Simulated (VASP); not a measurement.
Crystal: Si2Ge3.

```
CELL_PARAMETERS angstrom
2.78933 0.00000 0.00000
-1.39466 2.41563 0.00000
0.00000 0.00000 13.09670
ATOMIC_POSITIONS crystal
Si 0.00000 0.00000 0.90000
Si 0.00000 0.00000 0.10000
Ge 0.00000 0.00000 0.30000
Ge 0.00000 0.00000 0.50000
Ge 0.00000 0.00000 0.70000
```

```yaml
Program: VASP 6.6.1
Task: relaxation of cell and atoms
Functional: PBE
Potentials_or_basis: VASP PAW PBE potentials, release 64 (Si, Ge_d)
Cutoff: 600 eV
k_mesh: 6 × 6 × 2
Occupations: gaussian, width 0.1 eV
Spin: no spin polarisation
```

At the start: pressure 2.2 GPa; volume 17.65 Å³/atom.

How do energy, volume and symmetry change on relaxing?

Over 9 steps the energy falls by 36.2 meV/atom and the volume is 18.03 Å³/atom (+2.2 %); space group P6/mmm (No. 191, to 0.1 Å) before and after.

The path:
```
step  energy change (eV)  largest force (eV/Å)  pressure (GPa)  volume (Å³)
   1              0.0000                0.4276            2.19        88.25
   2             -0.1297                0.2289           -0.66        91.18
   3             -0.1538                0.2544           -0.08        90.24
   4             -0.1542                0.2521           -0.17        90.34
   5             -0.1646                0.2058           -0.08        90.17
   6             -0.1785                0.0757            0.39        89.65
   7             -0.1802                0.0391           -0.21        90.39
   8             -0.1805                0.0429           -0.06        90.19
   9             -0.1809                0.0091           -0.06        90.16
```

Final structure:
```
CELL_PARAMETERS angstrom
2.75733 0.00000 0.00000
-1.37867 2.38792 0.00000
0.00000 0.00000 13.69368
ATOMIC_POSITIONS crystal
Si 0.00000 0.00000 0.90421
Si 0.00000 0.00000 0.09579
Ge 0.00000 0.00000 0.29441
Ge 0.00000 0.00000 0.50000
Ge 0.00000 0.00000 0.70559
```

Caveat: the k points lie up to 0.44 Å⁻¹ apart in the final cell; the highest band isn't always empty, so the run may have too few bands.

Time and hardware: the PBE cell relaxation behind this (5 atoms in its input) took 10 min (wall time) on one MPI rank of Intel Xeon 8259CL. Command: `mpirun -np 1 vasp_std > vasp.out`. The host was shared with other jobs.

Follow-up:

The output of the VASP run above holds a warning:

```
Your highest band is occupied at some k-points! Unless you are
performing a calculation for an insulator or semiconductor, without
unoccupied bands, you have included TOO FEW BANDS!! Please increase
the parameter NBANDS in file INCAR to ensure that the highest band
is unoccupied at all k-points. It is always recommended to include
a few unoccupied bands to accelerate the convergence of
molecular-dynamics runs (even for insulators or semiconductors),
since the presence of unoccupied bands improves wavefunction
prediction and helps to suppress 'band-crossings'.
```

With 30 bands the highest one wasn't always empty. A run without an empty band can't tell whether further states should be occupied, and if they should, its results are off.

So the calculation was run again with this line in the INCAR, all else as before:

```
NBANDS = 42
```

The warning no longer appears.

|  | first run | second run |
| --- | --- | --- |
| energy per atom, σ → 0 (eV) | -4.5712 | -4.5782 |
| relaxed volume per atom (Å³) | 18.03 | 18.00 |
| relaxed length of the first cell vector (Å) | 2.757 | 2.761 |
| relaxed length of the third cell vector (Å) | 13.694 | 13.629 |

With the change the energy per atom falls by 0.0070 eV. As far as this setting goes, the second run's values are the better ones. But the second run ends far from its input cell, whose plane waves it kept, so it should be relaxed again from there. The other settings and the input cell are as before, and weren't tested.

Both runs used VASP 6.6.1, the later one in a build with local bug fixes that don't change this comparison. The second took 11 min on one core of an Intel Xeon Platinum 8375C, on a shared host.
